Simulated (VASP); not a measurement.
# CdS (F-43m) in VASP: dielectric tensor with r2SCAN

Aim: the dielectric tensor of CdS with r2SCAN.

All numbers are computed with VASP 6.6.1; they aren't measurements. Logs are shortened: lines on timing, memory, paths and dates and some standing lists are left out, and cuts for length are marked.

## 1. The cell of the first run

The structure is cubic, space group F-43m (No. 216). Conventional cell: a = 5.878 Å, b = 5.878 Å, c = 5.878 Å, α = 90.00°, β = 90.00°, γ = 90.00°. Cd (site symmetry -43m) has 4 S at 2.55 Å within 3.4 Å. Within 3.4 Å of S (site symmetry -43m) lie 4 Cd at 2.55 Å.

## 2. Dielectric tensor, r2SCAN

Input file INCAR:

```
SYSTEM = CdS
ALGO = Normal
EDIFF = 1E-8
ENCUT = 520
ISIF = 2
ISMEAR = 0
LASPH = .TRUE.
LCALCEPS = .TRUE.
LCHARG = .FALSE.
LMIXTAU = .TRUE.
LREAL = .FALSE.
LWAVE = .FALSE.
METAGGA = R2SCAN
NELM = 80
PREC = Accurate
SIGMA = 0.01
```

Input file KPOINTS:

```
k-points
0
G
  6 6 6
  0 0 0
```

Input file POSCAR:

```
CdS
1.0
    0.0000000000      2.9392087863      2.9392087863
    2.9392087863      0.0000000000      2.9392087863
    2.9392087863      2.9392087863      0.0000000000
Cd S
1 1
Direct
    0.0000000000      0.0000000000      0.0000000000
    0.2500000000      0.2500000000      0.2500000000
```

Potentials or basis: VASP PAW PBE potentials, release 64 (Cd, S).

On the command line:

```bash
cat potpaw_PBE.64/Cd/POTCAR potpaw_PBE.64/S/POTCAR > POTCAR
mpirun -np 1 vasp_std > vasp.out
```

OUTCAR:

```text
SYSTEM = CdS
   EDIFF = 1E-8
   ENCUT = 520
   ISIF = 2
   ISMEAR = 0
   LASPH = .TRUE.
   LREAL = .FALSE.
   METAGGA = R2SCAN
   NELM = 80
   PREC = Accurate

 ion  position               nearest neighbor table
   1  0.000  0.000  0.000-   2 2.55   2 2.55   2 2.55   2 2.55
   2  0.250  0.250  0.250-   1 2.55   1 2.55   1 2.55   1 2.55

  LATTYP: Found a face centered cubic cell.
 ALAT       =     5.8784175726

  Lattice vectors:

 A1 = (   0.0000000000,   2.9392087863,   2.9392087863)
 A2 = (   2.9392087863,   0.0000000000,   2.9392087863)
 A3 = (   2.9392087863,   2.9392087863,   0.0000000000)

Analysis of symmetry for initial positions (statically):
=====================================================================
 Subroutine PRICEL returns:
 Original cell was already a primitive cell.

 Routine SETGRP: Setting up the symmetry group for a
 face centered cubic supercell.

 Subroutine GETGRP returns: Found 24 space group operations
 (whereof 24 operations were pure point group operations)
 out of a pool of 48 trial point group operations.

The static configuration has the point symmetry T_d .

Analysis of symmetry for dynamics (positions and initial velocities):
=====================================================================
 Subroutine PRICEL returns:
 Original cell was already a primitive cell.

 Routine SETGRP: Setting up the symmetry group for a
 face centered cubic supercell.

 Subroutine GETGRP returns: Found 24 space group operations
 (whereof 24 operations were pure point group operations)
 out of a pool of 48 trial point group operations.

The dynamic configuration has the point symmetry T_d .

 Subroutine INISYM returns: Found 24 space group operations
 (whereof 24 operations are pure point group operations),
 and found     1 'primitive' translations

----------------------------------------------------------------------------------------

                                     Primitive cell

  volume of cell :      50.7833

  direct lattice vectors                    reciprocal lattice vectors
     0.000000000  2.939208786  2.939208786    -0.170113808  0.170113808  0.170113808
     2.939208786  0.000000000  2.939208786     0.170113808 -0.170113808  0.170113808
     2.939208786  2.939208786  0.000000000     0.170113808  0.170113808 -0.170113808

  length of vectors
     4.156668928  4.156668928  4.156668928     0.294645759  0.294645759  0.294645759

[... 126 lines left out ...]

 k-point     1 :       0.0000    0.0000    0.0000
  band No.  band energies     occupation
      1     -11.8768      2.00000
      2      -7.0338      2.00000
      3      -7.0333      2.00000
      4      -7.0328      2.00000
      5      -6.5529      2.00000
      6      -6.5529      2.00000
      7       0.8540      2.00000
      8       0.8545      2.00000
      9       0.8545      2.00000
     10   10000.0000      0.00000
     11   10000.0000      0.00000
     12   10000.0000      0.00000
     13   10000.0000      0.00000
[... 354 lines left out ...]
  band No.  band energies     occupation
      1     -11.5727      2.00000
      2      -6.9153      2.00000
      3      -6.8845      2.00000
      4      -6.7157      2.00000
      5      -6.5277      2.00000
      6      -6.5136      2.00000
      7      -1.9444      2.00000
      8      -0.1179      2.00000
      9      -0.0797      2.00000
     10   10000.0000      0.00000
     11   10000.0000      0.00000
     12   10000.0000      0.00000
     13   10000.0000      0.00000

 [... further k-points ...]

------------------------ aborting loop because EDIFF is reached ----------------------------------------

            Ionic dipole moment: p[ion]=(     8.81763     8.81763     8.81763 ) |e| Angst

 Total electronic dipole moment: p[elc]=(     0.00710     0.00710     0.01942 ) |e| Angst

 MACROSCOPIC STATIC DIELECTRIC TENSOR (including local field effects)
 ------------------------------------------------------
           5.391831     0.000000    -0.000000
           0.000000     5.391831     0.000000
           0.000000     0.000000     5.391831
 ------------------------------------------------------

 PIEZOELECTRIC TENSOR (including local field effects) (e Angst)
          XX          YY          ZZ          XY          YZ          ZX
  --------------------------------------------------------------------------------
  x    -0.00000     0.00000     0.00000    -0.00000    -1.92151     0.00000
  y     0.00000     0.00000     0.00000     0.00000    -0.00000    -1.92151
  z     0.00000     0.00000    -0.00000    -1.92151     0.00000     0.00000

 PIEZOELECTRIC TENSOR (including local field effects) (C/m^2)
          XX          YY          ZZ          XY          YZ          ZX
  --------------------------------------------------------------------------------
  x    -0.00000     0.00000     0.00000    -0.00000    -0.60622     0.00000
  y     0.00000     0.00000     0.00000     0.00000    -0.00000    -0.60622
  z     0.00000     0.00000    -0.00000    -0.60622     0.00000     0.00000

 BORN EFFECTIVE CHARGES (including local field effects) (in |e|, cummulative output)
 ---------------------------------------------------------------------------------
 ion    1
    1     2.19109     0.00000     0.00000
    2     0.00000     2.19109     0.00000
    3     0.00000     0.00000     2.19109
 ion    2
    1    -2.19109     0.00000     0.00000
    2    -0.00000    -2.19109    -0.00000
    3     0.00000     0.00000    -2.19109

  FORCE on cell =-STRESS in cart. coord.  units (eV):
  Direction    XX          YY          ZZ          XY          YZ          ZX
  --------------------------------------------------------------------------------------
  -------------------------------------------------------------------------------------
  Total        0.0930859      0.0930859      0.0930859      0.0000000      0.0000000      0.0000000
  in kB        2.9367929      2.9367929      2.9367929      0.0000000      0.0000000      0.0000000
  external PRESSURE =       2.9367929 kB  Pullay stress =       0.0000000 kB

 VOLUME and BASIS-vectors are now :
 -----------------------------------------------------------------------------
  energy-cutoff  :      520.00
  volume of cell :       50.78
      direct lattice vectors                 reciprocal lattice vectors
     0.000000000  2.939208786  2.939208786    -0.170113808  0.170113808  0.170113808
     2.939208786  0.000000000  2.939208786     0.170113808 -0.170113808  0.170113808
     2.939208786  2.939208786  0.000000000     0.170113808  0.170113808 -0.170113808

 POSITION                                       TOTAL-FORCE (eV/Angst)
 -----------------------------------------------------------------------------------
      0.00000      0.00000      0.00000         0.000000      0.000000      0.000000
      1.46960      1.46960      1.46960        -0.000000     -0.000000     -0.000000
 -----------------------------------------------------------------------------------
    total drift:                               -0.000004     -0.000004     -0.000004

  FREE ENERGIE OF THE ION-ELECTRON SYSTEM (eV)
  ---------------------------------------------------
  free  energy   TOTEN  =       -29.6844861153 eV

  energy  without entropy=      -29.6844861153  energy(sigma->0) =      -29.68448612
```

OSZICAR:

```text
N       E                     dE             d eps       ncg     rms          rms(c)
DAV:   1     0.803565332428E+02    0.80357E+02   -0.91848E+03   440   0.127E+03
DAV:   2    -0.300806386129E+02   -0.11044E+03   -0.10641E+03   481   0.296E+02
[... 13 lines left out ...]
DMP:  11    -0.296844859788E+02   -0.91931E-07   -0.80423E-07   884   0.123E-06   0.150E-06
DMP:  12    -0.296844860401E+02   -0.61312E-07   -0.47197E-07   884   0.639E-07   0.104E-06
DMP:  13    -0.296844860761E+02   -0.35984E-07   -0.26145E-07   884   0.339E-07   0.605E-07
DMP:  14    -0.296844860963E+02   -0.20179E-07   -0.15013E-07   884   0.193E-07   0.352E-07
DMP:  15    -0.296844861081E+02   -0.11849E-07   -0.88317E-08   884   0.110E-07   0.214E-07
DMP:  16    -0.296844861153E+02   -0.71898E-08   -0.52444E-08   884   0.626E-08   0.132E-07
   1 F= -.29684486E+02 E0= -.29684486E+02  d E =-.252516E-11
```

Run time: 12 min. Hardware: 1 thread of Intel Xeon 6975P-C (Granite Rapids), shared host; peak memory 0.35 GiB.

What came out:

| Item | Value |
| --- | --- |
| Band gap on the k mesh | 1.54 eV |
| Electronic dielectric tensor (diagonal) | 5.39 |
| Born charges (mean of the diagonal) | Cd +2.19; S -2.19 e |

Electronic dielectric tensor:
```
5.39 0.00 0.00
0.00 5.39 0.00
0.00 0.00 5.39
```

Born effective charge tensors (e):
atom 1, Cd
```
2.19 0.00 0.00
0.00 2.19 0.00
0.00 0.00 2.19
```
atom 2, S
```
-2.19  0.00  0.00
 0.00 -2.19  0.00
 0.00  0.00 -2.19
```

Dipole moments of the cell (e·Å, modulo the quantum; the electronic one includes what the last applied field induces): ionic 8.818, 8.818, 8.818; electronic 0.007, 0.007, 0.019

Caveat: the PAW data sets were made with another functional, which shifts forces and pressure a little.

Refining the calculation:

The output of the VASP run above holds a warning:

```
One or more components of EFIELD_PEAD are too large for comfort. In
all probability, you are too near to the onset of Zener tunneling.
Possible SOLUTIONS:
) Choose a smaller electric field.
) Use a less dense grid of k-points.
```

The finite field is too strong for this gap and k mesh. Near the onset of Zener tunnelling the polarised state is no longer stable, and the response needn't be linear. A weaker field also needs a tight EDIFF, as the signal shrinks with it.

So the calculation was run again with this line in the INCAR, all else as before:

```
EFIELD_PEAD = 0.002 0.002 0.002
```

The warning no longer appears.

|  | first run | second run |
| --- | --- | --- |
| electronic dielectric constant, mean of the diagonal | 5.39 | 5.38 |
| largest Born charge in size, mean of the diagonal (e) | 2.19 | 2.28 |

With the change the largest Born charge rises by 0.09 e. The weaker field's signal is nearer the noise of the electronic convergence, so the difference is a guide to the uncertainty rather than a correction.

Both runs used VASP 6.6.1, the later one in a build with local bug fixes that don't change this comparison. The second took 18 min on one core of an Intel Xeon Platinum 8375C, on a shared host.
